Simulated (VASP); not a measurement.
**GW-BSE spectrum of PbI2**

Aim: the optical spectrum of PbI2 with the electron-hole interaction. The cell is of the CdI2 type, one of the forms listed for this formula, which need not be the common one. The start is a cell from a database of measured crystal structures.

Calculated with VASP 6.6.1; PBE; plane waves and PAW (Pb_d_GW, I_GW), in the first sound run; inputs show where later runs differ.

**1. Set-up**

Symmetry: P-3m1, No. 164, trigonal system. Conventional cell: a = 4.555 Å, b = 4.555 Å, c = 6.977 Å, α = 90.00°, β = 90.00°, γ = 120.00°. Nearest to Pb lie 6 I at 3.21 Å. Nearest to I lie 3 Pb at 3.21 Å. Farther neighbours and most contacts between anions are not listed.

Coordinates:

```xyz
3
Lattice="4.5550 0.0000 0.0000 -2.2775 3.9447 0.0000 0.0000 0.0000 6.9770" Properties=species:S:1:pos:R:3 pbc="T T T"
Pb    0.0000    0.0000    0.0000
I     0.0000    2.6298    1.8489
I     2.2775    1.3149    5.1281
```

**2. Ground state**

The orbitals come from a self-consistent PBE run with a tight EDIFF and a narrow smearing. KPOINTS_OPT adds the bands along a path, which shows whether the mesh holds the band edges.

INCAR

```
SYSTEM = PbI2
PREC = Accurate
ENCUT = 300
EDIFF = 1E-08
NELM = 100
ISMEAR = 0
SIGMA = 0.01
LREAL = .FALSE.
ALGO = Normal
GGA = PE
NBANDS = 21
LORBIT = 11
LWAVE = .TRUE.
LCHARG = .FALSE.
KPAR = 8
```

POSCAR

```
PbI2
1.0
    4.5550000000      0.0000000000      0.0000000000
   -2.2775000000      3.9447457142      0.0000000000
    0.0000000000      0.0000000000      6.9770000000
Pb I
1 2
Direct
    0.0000000000      0.0000000000      0.0000000000
    0.3333333333      0.6666666667      0.2650000000
    0.6666666667      0.3333333333      0.7350000000
```

KPOINTS

```
Automatic mesh
0
Gamma
6 6 4
0 0 0
```

KPOINTS_OPT

```
Line mode
12
Line-mode
Reciprocal
  0.00000000   0.00000000   0.00000000 GAMMA
  0.50000000   0.00000000   0.00000000 M

  0.50000000   0.00000000   0.00000000 M
  0.33333333   0.33333333   0.00000000 K

  0.33333333   0.33333333   0.00000000 K
  0.00000000   0.00000000   0.00000000 GAMMA

  0.00000000   0.00000000   0.00000000 GAMMA
  0.00000000   0.00000000   0.50000000 A

  0.00000000   0.00000000   0.50000000 A
  0.50000000   0.00000000   0.50000000 L

  0.50000000   0.00000000   0.50000000 L
  0.33333333   0.33333333   0.50000000 H

  0.33333333   0.33333333   0.50000000 H
  0.00000000   0.00000000   0.50000000 A

  0.50000000   0.00000000   0.50000000 L
  0.50000000   0.00000000   0.00000000 M

  0.33333333   0.33333333   0.00000000 K
  0.33333333   0.33333333   0.50000000 H
```

The projector-augmented-wave data sets are Pb_d_GW and I_GW (PBE family, release 64).

Launch:

```console
mpirun -np 8 vasp_std
```

The program printed:

```text
[banner, memory and clock lines left out]
running    8 mpi-ranks, on    1 nodes
 distrk:  each k-point on    1 cores,    8 groups
 distr:  one band on    1 cores,    1 groups

 POSCAR found type information on POSCAR PbI
 POSCAR found :  2 types and       3 ions
|                                                                             |
|           W    W    AA    RRRRR   N    N  II  N    N   GGGG   !!!           |
|           W    W   A  A   R    R  NN   N  II  NN   N  G    G  !!!           |
|           W    W  A    A  R    R  N N  N  II  N N  N  G       !!!           |
|           W WW W  AAAAAA  RRRRR   N  N N  II  N  N N  G  GGG   !            |
|           WW  WW  A    A  R   R   N   NN  II  N   NN  G    G                |
|           W    W  A    A  R    R  N    N  II  N    N   GGGG   !!!           |
|                                                                             |
|     For optimal performance we recommend to set                             |
|       NCORE = 2 up to number-of-cores-per-socket                            |
|     NCORE specifies how many cores store one orbital (NPAR=cpu/NCORE).      |
|     This setting can greatly improve the performance of VASP for DFT.       |
|     The default, NCORE=1 might be grossly inefficient on modern             |
|     multi-core architectures or massively parallel machines. Do your [...]  |
|     Unfortunately you need to use the default for GW and RPA                |
|     calculations (for HF NCORE is supported but not extensively tested      |
|     yet).                                                                   |
|                                                                             |

 LDA part: xc-table for (Slater+PW92), standard interpolation
 POSCAR, INCAR and KPOINTS ok, starting setup
 FFT: planning ... GRIDC
 FFT: planning ... GRID_SOFT
 FFT: planning ... GRID
 WAVECAR not read
 entering main loop
       N       E                     dE             d eps       ncg     rms          rms(c)
DAV:   1     0.179005407478E+03    0.17901E+03   -0.98068E+03  1356   0.115E+03
DAV:   2     0.546317297869E+01   -0.17354E+03   -0.16687E+03  1249   0.346E+02
DAV:   3    -0.801124798984E+01   -0.13474E+02   -0.13294E+02  1576   0.724E+01
DAV:   4    -0.867986673380E+01   -0.66862E+00   -0.66816E+00  1477   0.140E+01
DAV:   5    -0.871152844309E+01   -0.31662E-01   -0.31658E-01  1509   0.367E+00    0.175E+00
DAV:   6    -0.854336354512E+01    0.16816E+00   -0.30971E-01  1580   0.559E+00    0.861E-01
DAV:   7    -0.853637249862E+01    0.69910E-02   -0.10390E-01  1416   0.217E+00    0.385E-01
DAV:   8    -0.854070011730E+01   -0.43276E-02   -0.11192E-02  1221   0.163E+00    0.876E-02
DAV:   9    -0.854102574926E+01   -0.32563E-03   -0.17498E-03  1488   0.521E-01    0.315E-02
DAV:  10    -0.854103694155E+01   -0.11192E-04   -0.20579E-04  1289   0.960E-02    0.114E-02
DAV:  11    -0.854104427685E+01   -0.73353E-05   -0.32464E-05  1685   0.530E-02    0.428E-03
DAV:  12    -0.854104672343E+01   -0.24466E-05   -0.63468E-06  1336   0.262E-02    0.161E-03
DAV:  13    -0.854104647485E+01    0.24858E-06   -0.60790E-07  1421   0.989E-03    0.702E-04
DAV:  14    -0.854104653241E+01   -0.57564E-07   -0.20604E-07  1386   0.495E-03    0.243E-04
DAV:  15    -0.854104650367E+01    0.28740E-07   -0.19072E-08   971   0.107E-03    0.115E-04
DAV:  16    -0.854104650253E+01    0.11441E-08   -0.33317E-09   754   0.629E-04
   1 F= -.85410465E+01 E0= -.85410465E+01  d E =0.000000E+00
 Start KPOINTS_OPT (optional k-point list driver)
k-point batch [1-24\108]
       N       E                     dE             ncg
DAV:   1    -0.629811823311E+04   -0.17934E+05     1316
DAV:   2    -0.107573109833E+05   -0.44592E+04     1309
DAV:   3    -0.110868411811E+05   -0.32953E+03     1501
DAV:   4    -0.111029157467E+05   -0.16075E+02     1605
DAV:   5    -0.111035208775E+05   -0.60513E+00     1474
DAV:   6    -0.111035669070E+05   -0.46029E-01     1667
DAV:   7    -0.111035678032E+05   -0.89628E-03     1487
DAV:   8    -0.111035678889E+05   -0.85693E-04     1606
DAV:   9    -0.111035678942E+05   -0.52415E-05     1401
DAV:  10    -0.111035678947E+05   -0.49817E-06     1056
DAV:  11    -0.111035678948E+05   -0.91632E-07      876
DAV:  12    -0.111035678948E+05   -0.56498E-08      793
[...]
k-point batch [97-108\108]
       N       E                     dE             ncg
DAV:   1     0.431775772246E+04   -0.11492E+05      665
DAV:   2     0.220096035322E+04   -0.21168E+04      630
DAV:   3     0.202997800222E+04   -0.17098E+03      745
DAV:   4     0.202167117497E+04   -0.83068E+01      721
DAV:   5     0.202128615097E+04   -0.38502E+00      747
DAV:   6     0.202125797444E+04   -0.28177E-01      755
DAV:   7     0.202125663676E+04   -0.13377E-02      802
DAV:   8     0.202125660917E+04   -0.27589E-04      705
DAV:   9     0.202125660684E+04   -0.23331E-05      766
DAV:  10     0.202125660663E+04   -0.20824E-06      510
DAV:  11     0.202125660662E+04   -0.14969E-07      318
DAV:  12     0.202125660661E+04   -0.55052E-08      336
 writing wavefunctions
```

Elapsed: 9.4 s, on 8 MPI ranks of Intel Xeon 6975P-C (Granite Rapids), shared host; peak memory 1.8 GiB; 71 s of CPU time.

Lines that name or quote the potential files are left out of all logs, and their timing lines are given in words.

Parts of OUTCAR (step 2):

```text
ion  position               nearest neighbor table
   1  0.000  0.000  0.000-   2 3.21   3 3.21   2 3.21   3 3.21   3 3.21   2 3.21
   2  0.333  0.667  0.265-   1 3.21   1 3.21   1 3.21
   3  0.667  0.333  0.735-   1 3.21   1 3.21   1 3.21

  LATTYP: Found a hexagonal cell.
 ALAT       =     4.5550000000
 C/A-ratio  =     1.5317233809

 Subroutine GETGRP returns: Found 12 space group operations
 (whereof 12 operations were pure point group operations)

The static configuration has the point symmetry D_3d.

 Found     24 irreducible k-points:

   k-points           NKPTS =     24   k-points in BZ     NKDIM =     24   number of bands    NBANDS=     21

   dimension x,y,z NGX =    28 NGY =   28 NGZ =   40
   dimension x,y,z NGXF=    56 NGYF=   56 NGZF=   80

   ENCUT  =  300.0 eV  22.05 Ry    4.70 a.u.   6.43  6.43  9.85*2*pi/ulx,y,z

   NELECT =      30.0000    total number of electrons

 k-points in reciprocal lattice and weights: Automatic mesh
   0.00000000  0.00000000  0.00000000       0.007
   0.16666667 -0.00000000  0.00000000       0.042
   0.33333333 -0.00000000  0.00000000       0.042
   0.50000000 -0.00000000  0.00000000       0.021
   0.16666667  0.16666667  0.00000000       0.042
   0.33333333  0.16666667  0.00000000       0.083
   0.33333333  0.33333333  0.00000000       0.014
   0.00000000  0.00000000  0.25000000       0.014
   0.16666667 -0.00000000  0.25000000       0.042
[...]
0.33333333  0.16666667  0.50000000       0.083
   0.33333333  0.33333333  0.50000000       0.014

 average (electrostatic) potential at core
       1 -52.8761       2 -93.1056       3 -93.1056

 E-fermi :   2.1054

 k-point     1 :       0.0000    0.0000    0.0000
  band No.  band energies     occupation
    ...
     11       0.8004      2.00000
     12       0.8004      2.00000
     13       0.8941      2.00000
     14       0.8941      2.00000
     15       1.1194      2.00000
     16       4.2778      0.00000
     17       5.1804      0.00000
     18       5.1804      0.00000
     19       8.2265      0.00000
     20       9.3285      0.00000
    ...

 k-point     2 :       0.1667   -0.0000    0.0000
  band No.  band energies     occupation
    ...
     11       0.2330      2.00000
     12       0.3572      2.00000
     13       1.0856      2.00000
     14       1.1928      2.00000
     15       1.5931      2.00000
     16       4.6409      0.00000
     17       5.0802      0.00000
     18       5.3465      0.00000
     19       8.2169      0.00000
     20       8.9438      0.00000
    ...

 k-point     3 :       0.3333   -0.0000    0.0000
  band No.  band energies     occupation
    ...
     11      -0.4598      2.00000
     12      -0.0953      2.00000
     13       0.7713      2.00000
     14       1.0815      2.00000
     15       1.5090      2.00000
     16       4.6959      0.00000
     17       5.5115      0.00000
     18       6.0448      0.00000
     19       7.2660      0.00000
     20       9.2337      0.00000
    ...

  Total        1.1821173      1.1821173      1.2358947      0.0000000      0.0000000      0.0000000
  in kB       15.1075841     15.1075841     15.7948656      0.0000000      0.0000000      0.0000000
  external PRESSURE =      15.3366779 kB  Pullay stress =       0.0000000 kB

  energy-cutoff  :      300.00
  volume of cell :      125.36
      direct lattice vectors                 reciprocal lattice vectors
     4.555000000  0.000000000  0.000000000     0.219538968  0.126750882  0.000000000
    -2.277500000  3.944745714  0.000000000     0.000000000  0.253501765  0.000000000
     0.000000000  0.000000000  6.977000000     0.000000000  0.000000000  0.143328078

 POSITION                                       TOTAL-FORCE (eV/Angst)
 -----------------------------------------------------------------------------------
      0.00000      0.00000      0.00000         0.000000      0.000000      0.000000
     -0.00000      2.62983      1.84891        -0.000000      0.000000      0.171771
      2.27750      1.31492      5.12809         0.000000     -0.000000     -0.171771
 -----------------------------------------------------------------------------------
    total drift:                               -0.000000      0.000000      0.000000

  FREE ENERGIE OF THE ION-ELECTRON SYSTEM (eV)
  ---------------------------------------------------
  free  energy   TOTEN  =        -8.5410465025 eV

  energy  without entropy=       -8.5410465025  energy(sigma->0) =       -8.54104650

 total charge
# of ion       s       p       d       f       tot
--------------------------------------------------
    1        3.524   0.489   9.851   0.013  13.878
    2        1.621   3.111   0.016   0.000   4.747
    3        1.621   3.111   0.016   0.000   4.747
--------------------------------------------------
tot          6.765   6.711   9.883   0.013  23.372

[... 3 further parts left out ...]
```

Numbers from this step:

```
free energy (TOTEN)               : -8.541 eV
Fermi energy                      : 2.105 eV
pressure                          : 1.534 GPa
least gap on mesh and path        : 2.209 eV
least direct gap on mesh and path : 2.209 eV
```

The highest empty bands on the path are converged less tightly, to about 0.1 eV. The electronic bands at the labelled points (eV, zero at the valence-band top; v1 is the highest filled band, c1 the lowest empty one):

| point | v4 | v3 | v2 | v1 | c1 | c2 | c3 | c4 |
| --- | --- | --- | --- | --- | --- | --- | --- | --- |
| Γ | -1.03 | -0.93 | -0.93 | -0.71 | 2.45 | 3.35 | 3.35 | 6.40 |
| 0.45 of the way | -1.65 | -0.73 | -0.71 | -0.21 | 2.81 | 3.60 | 3.60 | 5.99 |
| M | -2.10 | -1.57 | -0.78 | -0.38 | 2.86 | 3.70 | 4.75 | 5.08 |
| 0.45 of the way | -2.31 | -1.51 | -1.23 | -0.48 | 3.49 | 3.91 | 4.70 | 5.48 |
| K | -2.33 | -1.62 | -1.62 | -0.69 | 4.31 | 4.31 | 4.59 | 6.42 |
| 0.55 of the way | -1.30 | -1.24 | -0.68 | -0.23 | 3.22 | 3.42 | 3.78 | 6.17 |
| Γ | -1.03 | -0.93 | -0.93 | -0.71 | 2.45 | 3.35 | 3.35 | 6.40 |
| 0.45 of the way | -1.11 | -0.83 | -0.83 | -0.31 | 2.35 | 3.27 | 3.27 | 6.52 |
| A | -1.16 | -0.75 | -0.75 | 0.00 | 2.21 | 3.17 | 3.17 | 6.42 |
| 0.45 of the way | -1.50 | -1.35 | -0.95 | -0.38 | 3.09 | 3.70 | 3.96 | 6.14 |
| L | -1.73 | -1.35 | -1.14 | -0.66 | 3.23 | 3.74 | 4.16 | 5.81 |
| 0.45 of the way | -2.14 | -0.95 | -0.87 | -0.44 | 3.35 | 3.74 | 3.94 | 6.26 |
| H | -2.68 | -0.77 | -0.77 | -0.08 | 3.37 | 3.37 | 4.17 | 7.06 |
| 0.55 of the way | -1.71 | -1.22 | -1.06 | -0.21 | 3.11 | 3.85 | 4.01 | 6.17 |
| A | -1.16 | -0.75 | -0.75 | 0.00 | 2.21 | 3.17 | 3.17 | 6.42 |
| jump to L | -1.73 | -1.35 | -1.14 | -0.66 | 3.23 | 3.74 | 4.16 | 5.81 |
| 0.45 of the way | -1.99 | -1.08 | -0.97 | -0.79 | 3.13 | 3.96 | 4.10 | 5.48 |
| M | -2.10 | -1.57 | -0.78 | -0.38 | 2.86 | 3.70 | 4.75 | 5.08 |
| jump to K | -2.33 | -1.62 | -1.62 | -0.69 | 4.31 | 4.31 | 4.59 | 6.42 |
| 0.45 of the way | -2.50 | -1.22 | -1.22 | -0.42 | 3.89 | 3.89 | 4.41 | 6.61 |
| H | -2.68 | -0.77 | -0.77 | -0.08 | 3.37 | 3.37 | 4.17 | 7.06 |

Of the projections kept (Pb, I), the largest for each band there, as a share of the weight inside these atoms' spheres; weight between the spheres isn't counted:

| point | v4 | v3 | v2 | v1 | c1 | c2 | c3 | c4 |
| --- | --- | --- | --- | --- | --- | --- | --- | --- |
| Γ | I 0.90 | I 0.98 | I 0.98 | I 0.92 | Pb 0.62 | Pb 0.74 | Pb 0.74 | I 0.58 |
| M | I 0.85 | I 0.91 | I 0.98 | I 0.83 | Pb 0.60 | Pb 0.63 | I 0.55 | I 0.78 |
| K | I 0.81 | I 0.97 | I 0.97 | I 0.77 | I 0.55 | I 0.55 | Pb 0.53 | I 0.85 |
| Γ | I 0.90 | I 0.98 | I 0.98 | I 0.92 | Pb 0.62 | Pb 0.74 | Pb 0.74 | I 0.58 |
| A | I 0.91 | I 0.98 | I 0.98 | I 0.78 | Pb 0.71 | Pb 0.77 | Pb 0.77 | I 0.75 |
| L | I 0.84 | I 0.87 | I 0.98 | I 0.86 | I 0.58 | Pb 0.62 | Pb 0.58 | I 0.71 |

The cell has a gap of 2.21 eV on mesh and path. Spin-orbit coupling is left out, which can shift or reorder these edges. Forces of up to 0.17 eV/Å remain in these settings.

**3. Empty bands**

The next step needs empty bands that the ground-state run didn't converge, so the Hamiltonian is diagonalised exactly for NBANDS bands, in a single step. LOPTICS writes the k-derivatives of the orbitals (WAVEDER), which give the long-wavelength limit of the screening.

INCAR

```
SYSTEM = PbI2
PREC = Accurate
ENCUT = 300
ISMEAR = 0
SIGMA = 0.01
LREAL = .FALSE.
GGA = PE
NBANDS = 288
ALGO = Exact
NELM = 1
LWAVE = .TRUE.
LCHARG = .FALSE.
LOPTICS = .TRUE.
NEDOS = 1000
CSHIFT = 0.1
```

POSCAR is that of step 2.

KPOINTS is that of step 2.

Launch:

```console
mpirun -np 8 vasp_std
```

The program printed:

```text
[banner, memory and clock lines left out]
running    8 mpi-ranks, on    1 nodes
 distrk:  each k-point on    8 cores,    1 groups
 distr:  one band on    1 cores,    8 groups

 POSCAR found type information on POSCAR PbI
 POSCAR found :  2 types and       3 ions
 [... a notice as in an earlier step ...]

 LDA part: xc-table for (Slater+PW92), standard interpolation
 found WAVECAR, reading the header
  number of bands has changed, file:    21 present:   288
  trying to continue reading WAVECAR, but it might fail
 POSCAR, INCAR and KPOINTS ok, starting setup
 FFT: planning ... GRIDC
 FFT: planning ... GRID_SOFT
 FFT: planning ... GRID
 reading WAVECAR
 random initialization beyond band           21
 the WAVECAR file was read successfully
 initial charge from wavefunction
 entering main loop
       N       E                     dE             d eps       ncg     rms          rms(c)
DIA:   1    -0.854104650267E+01   -0.85410E+01    0.00000E+00     0   0.000E+00
   1 F= -.85410465E+01 E0= -.85410465E+01  d E =-.126353-139
 writing wavefunctions
 optical routines
 imaginary and real dielectric function
 recalculating local potential from charge density
 direction            1
 direction            2
 direction            3
```

Elapsed: 17 s, on 8 MPI ranks; peak memory 2.5 GiB; 2.2 min of CPU time.

From OUTCAR (step 3):

```text
The static configuration has the point symmetry D_3d.

 Found     24 irreducible k-points:

   k-points           NKPTS =     24   k-points in BZ     NKDIM =     24   number of bands    NBANDS=    288

   NELECT =      30.0000    total number of electrons

 E-fermi :   2.0034

 k-point     6 :       0.3333    0.1667    0.0000
  band No.  band energies     occupation
    ...
     11      -0.6343      2.00000
     12      -0.2774      2.00000
     13       0.3649      2.00000
     14       0.6342      2.00000
     15       1.3474      2.00000
     16       5.4092      0.00000
     17       5.7487      0.00000
     18       6.3453      0.00000
     19       7.4623      0.00000
     20       8.9612      0.00000
    ...

  Total        1.1822556      1.1822556      1.2359742      0.0000000      0.0000000      0.0000000
  in kB       15.1093521     15.1093521     15.7958813      0.0000000      0.0000000      0.0000000
  external PRESSURE =      15.3381952 kB  Pullay stress =       0.0000000 kB

 POSITION                                       TOTAL-FORCE (eV/Angst)
 -----------------------------------------------------------------------------------
      0.00000      0.00000      0.00000        -0.000000      0.000000     -0.000000
     -0.00000      2.62983      1.84891        -0.000000     -0.000000      0.171749
      2.27750      1.31492      5.12809         0.000000      0.000000     -0.171749
 -----------------------------------------------------------------------------------
    total drift:                                0.000000      0.000000      0.000000

  FREE ENERGIE OF THE ION-ELECTRON SYSTEM (eV)
  ---------------------------------------------------
  free  energy   TOTEN  =        -8.5410465027 eV

  energy  without entropy=       -8.5410465027  energy(sigma->0) =       -8.54104650

 plasma frequency squared (from intraband transitions) (eV^2)
  --------------------------------------------------------------------------------------
       0.000       0.000       0.000
       0.000       0.000       0.000
       0.000      -0.000       0.000

[... 12 parts as in an earlier step ...]

[... 1 further part left out ...]
```

The gap is read on the k-mesh alone, so it is an upper bound where the band edges lie off the mesh, and a coarse mesh can show a gap where there is none.

This step gave:

```
gap on the k-mesh              : 2.209 eV
least direct gap on the k-mesh : 2.209 eV
```

WAVECAR now holds 288 bands for 30 electrons. Its independent-particle dielectric tensor has xx, yy, zz = 7.3, 7.3, 6.9 on this mesh. It isn't tested for convergence in mesh or bands and lacks local fields, and at a small direct gap a coarse mesh makes it too large, which overscreens the GW step.

(Continued in part 2 of 3.)

[Lines on the potential files, build, host, timing and source positions are cut from VASP's logs without a mark.]

[Logs are printed without paths, hosts, clocks, repeated set-up lines and the standing remarks that a program may print on its own settings, such as how far it seeks lower states.]

[Hosts, paths, dates, database ids (printed as entryN), source tags and the programs' standing remarks are cut or masked in the printed files.]

[Pressures printed for these runs are not shown converged in the cutoff: they can be off by several GPa and have the wrong sign.]

[In band tables of VASP the shares of atoms and orbitals are scaled to a sum of 1 inside the atoms' spheres.]
